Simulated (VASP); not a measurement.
# Converging a slab model of Y(0001), part 2 of 2

Aim: find which settings matter for a slab model of Y(0001), and what they cost.

VASP 6.6.1, plane waves and PAW; the level of theory is named at each step.

So far, highest filled level below the vacuum (eV): step 2 (the base run) 3.25; step 11 (a lower cutoff, ENCUT 210) 3.25; step 12 (a lower cutoff, ENCUT 280) 3.26; step 13 (another smearing width, SIGMA 0.02) 3.21; step 14 (another smearing width, SIGMA 0.4) 3.43.

## Step 16: Another level, functional LDA, disp none (continued)

The PAW data sets were made with PBE, though LDA sets exist; this is a small mismatch.

This step gave:

| Quantity | Value |
| --- | --- |
| electronic cycles | 65 |
| free energy (TOTEN) | -46.95 eV |
| energy at zero smearing | -46.94 eV |
| Fermi energy | 0.2121 eV |
| vacuum levels | 3.579, 3.579 eV |
| work functions of the upper and lower face | 3.367, 3.367 eV |
| highest filled level below the vacuum | 3.367 eV |

Force by atom:

| atom | x (eV/Å) | y (eV/Å) | z (eV/Å) | size |
| --- | --- | --- | --- | --- |
| Y1 | 0.000 | 0.000 | 0.464 | 0.464 |
| Y2 | 0.000 | 0.000 | -0.168 | 0.168 |
| Y3 | 0.000 | 0.000 | 0.024 | 0.024 |
| Y4 | 0.000 | 0.000 | 0.000 | 0.000 |
| Y5 | 0.000 | 0.000 | -0.024 | 0.024 |
| Y6 | 0.000 | 0.000 | 0.168 | 0.168 |
| Y7 | 0.000 | 0.000 | -0.464 | 0.464 |

Against the base run its depth below the vacuum changes by +0.12 eV.

## Step 17: Another level, functional PBE, disp none

This step: PBE; plane waves and PAW (Y_sv) (VASP 6.6.1).

File INCAR:

```
SYSTEM = Y
PREC = Normal
ENCUT = 350
EDIFF = 1E-06
NELM = 120
ISMEAR = 1
SIGMA = 0.1
LREAL = .FALSE.
ALGO = Normal
GGA = PE
NBANDS = 47
LORBIT = 11
LWAVE = .FALSE.
LCHARG = .FALSE.
KPAR = 4
IDIPOL = 3
LDIPOL = .TRUE.
DIPOL = 0.5 0.5 0.5
LVHAR = .TRUE.
LVACPOTAV = .TRUE.
```

File POSCAR:

```
Y
1.0
    3.6500000000      0.0000000000      0.0000000000
    1.8250000000      3.1609927238      0.0000000000
    0.0000000000      0.0000000000     35.2024500000
Y
7
Direct
    0.0000000000      0.0000000000      0.2556640234
    0.6666666667      0.6666666667      0.3371093489
    0.0000000000      0.0000000000      0.4185546745
    0.6666666667      0.6666666667      0.5000000000
    0.0000000000      0.0000000000      0.5814453255
    0.6666666667      0.6666666667      0.6628906511
    0.0000000000      0.0000000000      0.7443359766
```

File KPOINTS:

```
Automatic mesh
0
Gamma
9 9 1
0 0 0
```

The projector-augmented-wave data sets are Y_sv (PBE family, release 64).

On the command line:

```console
$ mpirun -np 4 vasp_std
```

It took 2.7 min on 4 MPI ranks of AMD EPYC 7R43, shared host; peak memory 1.1 GiB; 11 min of CPU time.

Against the base run its depth below the vacuum changes by -0.05 eV.

## Step 18: Another level, functional RPBE, disp none

This step: RPBE; plane waves and PAW (Y_sv) (VASP 6.6.1).

Edit INCAR of step 17 so:

```diff
@@ -9,3 +9,3 @@
 ALGO = Normal
-GGA = PE
+GGA = RP
 NBANDS = 47
```

POSCAR is that of step 17.

KPOINTS is that of step 17.

On the command line:

```console
$ mpirun -np 4 vasp_std
```

Run time: 2.2 min. Hardware: 4 MPI ranks; peak memory 1.1 GiB; 8.8 min of CPU time.

Against the base run its depth below the vacuum changes by -0.14 eV.

## Step 19: Another level, functional optB88-vdW, disp nonlocal

This step: optB88-vdW; plane waves and PAW (Y_sv) (VASP 6.6.1).

Edit INCAR of step 18 so:

```diff
@@ -9,3 +9,8 @@
 ALGO = Normal
-GGA = RP
+GGA = BO
+AGGAC = 0
+LUSE_VDW = .TRUE.
+PARAM1 = 0.1833333333
+PARAM2 = 0.22
+LASPH = .TRUE.
 NBANDS = 47
```

POSCAR is that of step 18.

KPOINTS is that of step 18.

On the command line:

```console
$ mpirun -np 4 vasp_std
```

The job ended after 6.6 min (4 MPI ranks; peak memory 2.2 GiB).

Against the base run its depth below the vacuum changes by +0.18 eV.

## Step 20: Another level, functional r2SCAN, disp none

This step: r2SCAN; plane waves and PAW (Y_sv) (VASP 6.6.1).

Edit INCAR of step 19 so:

```diff
@@ -9,7 +9,3 @@
 ALGO = Normal
-GGA = BO
-AGGAC = 0
-LUSE_VDW = .TRUE.
-PARAM1 = 0.1833333333
-PARAM2 = 0.22
+METAGGA = R2SCAN
 LASPH = .TRUE.
```

POSCAR is that of step 19.

KPOINTS is that of step 19.

On the command line:

```console
$ mpirun -np 4 vasp_std
```

Run time: 4.3 min. Hardware: 4 MPI ranks; peak memory 1.1 GiB; 17 min of CPU time.

Against the base run its depth below the vacuum changes by +0.03 eV.

## Step 21: Side by side

Times are for 4 MPI ranks of AMD EPYC 7R43, shared host. Results by setting:

| no. | functional | highest filled level below the vacuum (eV) | time | memory (GiB) |
| --- | --- | --- | --- | --- |
| 1 | LDA | 3.367 | 2.2 min | 0.91 |
| 2 | PBE | 3.202 | 2.7 min | 1.1 |
| 3 | RPBE | 3.107 | 2.2 min | 1.1 |
| 4 | optB88-vdW | 3.431 | 6.6 min | 2.2 |
| 5 | r2SCAN | 3.281 | 4.3 min | 1.1 |

## Step 22: All runs together

This step: slab, study of settings, base PBEsol; plane waves and PAW (VASP 6.6.1).

This step runs nothing: it gathers the runs above.

Numbers from this step:

| Quantity | Value |
| --- | --- |
| highest filled level below the vacuum | 3.248 eV |

Energies of other functionals are not comparable and are left out. All runs:

| change from the base run | level below the vacuum (eV) | shift (eV) | energy change (meV/atom) | core seconds |
| --- | --- | --- | --- | --- |
| base | 3.248 | 0 | 0 | 580 |
| mesh 3 x 3 | 3.361 | 0.113 | 25 | 152 |
| mesh 6 x 6 | 3.211 | -0.037 | -5.7 | 548 |
| mesh 12 x 12 | 3.275 | 0.027 | 1 | 872.4 |
| vacuum 5 A | - | - | -67.2 | 264 |
| vacuum 8 A | - | - | -0.7 | 432 |
| vacuum 24 A | 3.236 | -0.012 | 0 | 684 |
| cutoff 210 eV | 3.246 | -0.002 | 8.8 | 284 |
| cutoff 280 eV | 3.262 | 0.014 | 4.3 | 352 |
| smearing 0.02 eV | 3.208 | -0.039 | 0.3 | 600 |
| smearing 0.4 eV | 3.428 | 0.18 | -0.8 | 408 |
| LDA | 3.367 | 0.119 | - | 540 |
| PBE | 3.202 | -0.046 | - | 640 |
| RPBE | 3.107 | -0.14 | - | 536 |
| optB88-vdW | 3.431 | 0.183 | - | 1584 |
| r2SCAN | 3.281 | 0.033 | - | 1020 |

## Step 23: Results

```json
{
 "highest filled level below the vacuum": "3.25 eV"
}
```

The base run puts the highest filled level 3.25 eV below the vacuum at the upper face. Among the meshes tried the largest shift is 0.11 eV (mesh 3 x 3, at 0.26 times the cost). The vacuum widths shift it by about 0.01 eV or less. Among the lower cutoffs the largest shift is 0.01 eV (cutoff 280 eV, at 0.61 times the cost). Among the smearing widths the largest shift is 0.18 eV (smearing 0.4 eV, at 0.70 times the cost). With vacuum 5 A and vacuum 8 A the program printed no vacuum level, so no level is given there, and the line on vacuum widths holds for the others alone. The functionals span 0.32 eV, from RPBE to optB88-vdW. The program warns that it found no field-free region at its default tolerance, also in runs whose level could not be checked against a flat part of the potential; that adds doubt to those levels. The thickness of the slab was not varied, and the small cell can't reconstruct. Costs come from a shared host, and the base run also writes a finer density of states, so small ratios mean little. All runs hold the atoms as cut and share one family of PAW data sets, so relaxation and each functional's own lattice are left out. LASPH is on in the runs with optB88-vdW and r2SCAN and off in those with LDA, PBE, PBEsol and RPBE, so these rows differ in more than the functional. In 1 of the runs the program warns that the highest band is occupied, so too few bands may distort their numbers, and shifts that rest on them are no clean test of a setting.

## Correction: the electronic cycle stopped too early

The electronic cycle of the single point of Y at optB88-vdW ended like this:

```text
DAV:  53    -0.255328545024E+02   -0.80855E-05   -0.93253E-07   906   0.308E-03    0.326E-01
DAV:  54    -0.255327986096E+02    0.55893E-04   -0.13347E-05  1064   0.670E-03    0.303E-01
DAV:  55    -0.255327979505E+02    0.65906E-06   -0.64151E-07   849   0.279E-03
```

It met EDIFF = 1e-06 eV while the density's residual, rms(c) in the last column, was still 0.03. EDIFF only tests the change in energy from one step to the next, and that can pause while the density is still moving.

The log of the same run has this warning:

```text
 -----------------------------------------------------------------------------
|                                                                             |
|           W    W    AA    RRRRR   N    N  II  N    N   GGGG   !!!           |
|           W    W   A  A   R    R  NN   N  II  NN   N  G    G  !!!           |
|           W    W  A    A  R    R  N N  N  II  N N  N  G       !!!           |
|           W WW W  AAAAAA  RRRRR   N  N N  II  N  N N  G  GGG   !            |
|           WW  WW  A    A  R   R   N   NN  II  N   NN  G    G                |
|           W    W  A    A  R    R  N    N  II  N    N   GGGG   !!!           |
|                                                                             |
|     Did not find any points to average over, which means that no vacuum     |
|     field-free region was found. Please increase the size of  your cell     |
|     in the dimension of the dipole correction to obtain accurate            |
|     workfunction values.                                                    |
|                                                                             |
 -----------------------------------------------------------------------------
```

Levels are measured from the potential in the vacuum, so it has to be flat there. Widening the vacuum shows whether it was wide enough.

The rerun has a tighter EDIFF and has 8 Å more vacuum, with the slab unchanged. Its thresholds are tighter too, and the first input is also run with tightened thresholds, to tell their effect from the setting's. Gentler mixing helps it to converge. Changes to INCAR:

```diff
-EDIFF = 1E-06
+EDIFF = 1E-08
-NELM = 120
+NELM = 300
+AMIN = 0.01
+AMIX = 0.1
+BMIX = 1
```

VASP rounds the bands to 48 for these ranks. The runs side by side:

| run | EDIFF (eV) | last rms(c) | cell height (Å) | work function, upper face (eV) | wall time |
| --- | --- | --- | --- | --- | --- |
| first run | 1e-06 | 3.0e-02 | 35.2 | 3.431 | 6.6 min |
| tighter thresholds and a steadier solver | 1e-08 | 8.3e-06 | 35.2 | 3.394 | 7.3 min |
| rerun | 1e-08 | 1.7e-05 | 43.2 | 3.394 | 17 min |

The rerun's log still has the warning on the vacuum. The first run was on 4 MPI ranks of AMD EPYC 7R43 (Zen 3), shared host. The new runs used another build of VASP 6.6.1, on 8 MPI ranks of AMD EPYC (Zen 3) in a virtual machine, shared host.

The work function at the upper face goes from 3.431 to 3.394 eV (-1.1 %). The second row already has most of that change, so it comes mainly from how the first run was converged. The new values replace the first ones. The other numbers above are still those of the first settings.

## A check: too few bands and LASPH was left off

The log of the single point of Y at PBEsol with SIGMA = 0.4 has this warning:

```text
 -----------------------------------------------------------------------------
|                                                                             |
|               ----> ADVICE to this user running VASP <----                  |
|                                                                             |
|     Your highest band is occupied at some k-points! Unless you are          |
|     performing a calculation for an insulator or semiconductor, without     |
|     unoccupied bands, you have included TOO FEW BANDS!! Please increase     |
|     the parameter NBANDS in file INCAR to ensure that the highest band      |
|     is unoccupied at all k-points. It is always recommended to include      |
|     a few unoccupied bands to accelerate the convergence of                 |
|     molecular-dynamics runs (even for insulators or semiconductors),        |
|     since the presence of unoccupied bands improves wavefunction            |
|     prediction and helps to suppress 'band-crossings'.                      |
|                                                                             |
 -----------------------------------------------------------------------------
```

With 47 bands, the top one holds electrons at some k points. With no empty band above it, the run can't tell whether further states should hold some too. If they should, the Fermi level and all that follows from it are off.

The input of the same run doesn't set LASPH, which is off by default. Inside the PAW spheres, exchange and correlation then miss part of what the density's non-spherical shape contributes. That usually matters most for d and f shells, such as those of Y, and VASP doesn't warn of it.

The log of the same run has this warning:

```text
 -----------------------------------------------------------------------------
|                                                                             |
|           W    W    AA    RRRRR   N    N  II  N    N   GGGG   !!!           |
|           W    W   A  A   R    R  NN   N  II  NN   N  G    G  !!!           |
|           W    W  A    A  R    R  N N  N  II  N N  N  G       !!!           |
|           W WW W  AAAAAA  RRRRR   N  N N  II  N  N N  G  GGG   !            |
|           WW  WW  A    A  R   R   N   NN  II  N   NN  G    G                |
|           W    W  A    A  R    R  N    N  II  N    N   GGGG   !!!           |
|                                                                             |
|     Did not find any points to average over, which means that no vacuum     |
|     field-free region was found. Please increase the size of  your cell     |
|     in the dimension of the dipole correction to obtain accurate            |
|     workfunction values.                                                    |
|                                                                             |
 -----------------------------------------------------------------------------
```

Levels are measured from the potential in the vacuum, so it has to be flat there. Widening the vacuum shows whether it was wide enough.

The rerun has more bands, turns LASPH on and has 16 Å more vacuum, with the slab unchanged. Changes to INCAR:

```diff
-NBANDS = 47
+NBANDS = 72
+LASPH = .TRUE.
```

Before and after:

| run | bands | LASPH | cell height (Å) | work function, upper face (eV) | wall time |
| --- | --- | --- | --- | --- | --- |
| first run | 47 | off | 35.2 | 3.428 | 1.7 min |
| the same again | 47 | off | 35.2 | 3.428 | 1.9 min |
| test | 64 | on | 43.2 | 3.430 | 4.1 min |
| rerun | 72 | on | 51.2 | 3.427 | 7.4 min |

The last two rows agree within 0.004 eV, so these results are converged in these settings to about that. The warning on the bands is gone from the rerun's log. The rerun's log still has the warning on the vacuum. The first run was on 4 MPI ranks of AMD EPYC 7R43 (Zen 3), shared host. The new runs used another build of VASP 6.6.1, on 4 MPI ranks of AMD EPYC (Zen 3) in a virtual machine, shared host.

The work function at the upper face goes from 3.428 to 3.427 eV (0.0 %). The other numbers above are still those of the first settings.

[Lines on the potential files, build, host, timing and source positions are cut from VASP's logs without a mark.]

[Logs are printed without paths, hosts, clocks, repeated set-up lines and the standing remarks that a program may print on its own settings, such as how far it seeks lower states.]

[Hosts, paths, dates, database ids (printed as entryN), source tags and the programs' standing remarks are cut or masked in the printed files.]

[Runs that stopped without an error message from VASP are left out.]

[In band tables of VASP the shares of atoms and orbitals are scaled to a sum of 1 inside the atoms' spheres.]
